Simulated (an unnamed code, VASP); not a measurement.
# NaLiAlCl4: VASP beside the unnamed code

The input INCAR:

```
ALGO     = Normal         # electronic algorithm
EDIFF    = 1E-7           # SCF threshold, eV
EDIFFG   = -0.04          # ionic threshold
ENCUT    = 750            # plane-wave cutoff, eV
GGA      = PE             # functional
GGA_COMPAT= F            
IBRION   = 2              # ionic algorithm
ISIF     = 3              # what is computed and relaxed
ISMEAR   = 0              # smearing method
LASPH    = T              # aspherical terms in the spheres
LCHARG   = F              # write CHGCAR
LREAL    = F              # projectors in reciprocal space
LWAVE    = F              # write WAVECAR
NELM     = 120            # most SCF steps
NELMIN   = 4            
NSW      = 90             # ionic steps
PREC     = Accurate       # precision mode
SIGMA    = 0.1            # smearing width, eV
```

Contents of KPOINTS:

```
k-points
0
Gamma
  4 4 4
```

Contents of POSCAR:

```
NaLiAlCl4
1.0
    0.0000000000      4.3723435000      4.3723435000
    4.3723435000      0.0000000000      4.3723435000
    4.3723435000      4.3723435000      0.0000000000
Na Li Al Cl
1 1 1 4
Direct
    0.0000000000      0.0000000000      0.0000000000
    0.2500000000      0.2500000000      0.2500000000
    0.5000000000      0.5000000000      0.5000000000
    0.3757583900      0.8727248200      0.3757583900
    0.3757583900      0.3757583900      0.3757583900
    0.8727248200      0.3757583900      0.3757583900
    0.3757583900      0.3757583900      0.8727248200
```

Input for the unnamed code:

```yaml
crystal:
  lattice:
    - [0.0, 4.3723435, 4.3723435]
    - [4.3723435, 0.0, 4.3723435]
    - [4.3723435, 4.3723435, 0.0]
  atoms:
    - { symbol: Na, position: [0.0, 0.0, 0.0] }
    - { symbol: Li, position: [0.25, 0.25, 0.25] }
    - { symbol: Al, position: [0.5, 0.5, 0.5] }
    - { symbol: Cl, position: [0.37575839, 0.87272482, 0.37575839] }
    - { symbol: Cl, position: [0.37575839, 0.37575839, 0.37575839] }
    - { symbol: Cl, position: [0.87272482, 0.37575839, 0.37575839] }
    - { symbol: Cl, position: [0.37575839, 0.37575839, 0.87272482] }
basis:
  ecutwfc: 420
kpoints:
  mp_grid: { grid: [4, 4, 4] }
hamiltonian:
  xc: pbe
scf:
  occupations: { method: gaussian, width: 0.1 }
  lower_state_search: "off"
output:
  forces: true
  stress: true
  eigenvalues: true
relax:
  adjacent_minimum: "off"
  f_tol: 0.04
  max_steps: 70
  cell: { stress_tol: 0.4 }
```

Alike in both runs: task relaxation of cell and atoms; functional PBE; k mesh 4 × 4 × 4; occupations gaussian, width 0.1 eV; no spin polarisation.

|  | VASP | unnamed code |
| --- | --- | --- |
| version | VASP 6.6.1 | unnamed code |
| potentials or method | VASP PAW PBE potentials, release 64 (Na_sv, Li_sv, Al, Cl), cutoff 750 eV | scalar-relativistic, plane waves, PAW |
| valence electrons in the cell | 43 | 43 |

The unnamed code gave:

```
gap on the k mesh at the Fermi level, each at its own relaxed structure (eV) : none
relaxed volume (Å³/atom)                                                     : 41.84
relaxed length of the cell vector where the two differ most in proportion (Å)              : 7.454
```

Question: What did VASP give for the same quantities?

Answer: gap on the k mesh at the Fermi level, each at its own relaxed structure (eV): none; relaxed volume (Å³/atom): 36.30; relaxed length of the cell vector where the two differ most in proportion (Å): 7.109.

A gap of «none» marks a metal or a gap that the smearing closes. One of these differences is far larger than is usual between the two programs; its cause wasn't traced.

Noted on VASP's run: the cutoff is under 1.25 times that of the potentials, so the pressure is a little rough; the volume moved by over 15 % at a fixed basis, so the end points are rough.

Refining the calculation:

There is a fault in the input of the VASP run above. ENCUT = 750 eV leaves little margin over the default cutoff (ENMAX) of the Na_sv potential. An incomplete basis shows most in the stress, where it acts as a false pressure (Pulay stress), and so also in a relaxed cell. The usual choice for stresses is about 1.3 times the largest ENMAX.

So the calculation was run again with this line in the INCAR, and nothing else changed:

```
ENCUT = 840
```

|  | first run | second run |
| --- | --- | --- |
| relaxed volume per atom (Å³) | 36.30 | 38.79 |
| relaxed length of the first cell vector (Å) | 7.109 | 7.268 |

With the change the relaxed volume per atom grows by 2.49 Å³ (6.9 %). As far as this setting goes, the second run's values are the better ones. But the second run ends far from its input cell, whose plane waves it kept, so it should be relaxed again from there. The other settings and the input cell are as before, and weren't tested.

Both runs used VASP 6.6.1, the later one in a build with local bug fixes that don't change this comparison.

Command lines:

- VASP: `mpirun -np 1 vasp_std > vasp.out`
- unnamed code: `dft run input.yaml --threads 1 --pin off --max-ram 2048MiB --backend cpu --events-out ev --progress --plain --runs-dir out`
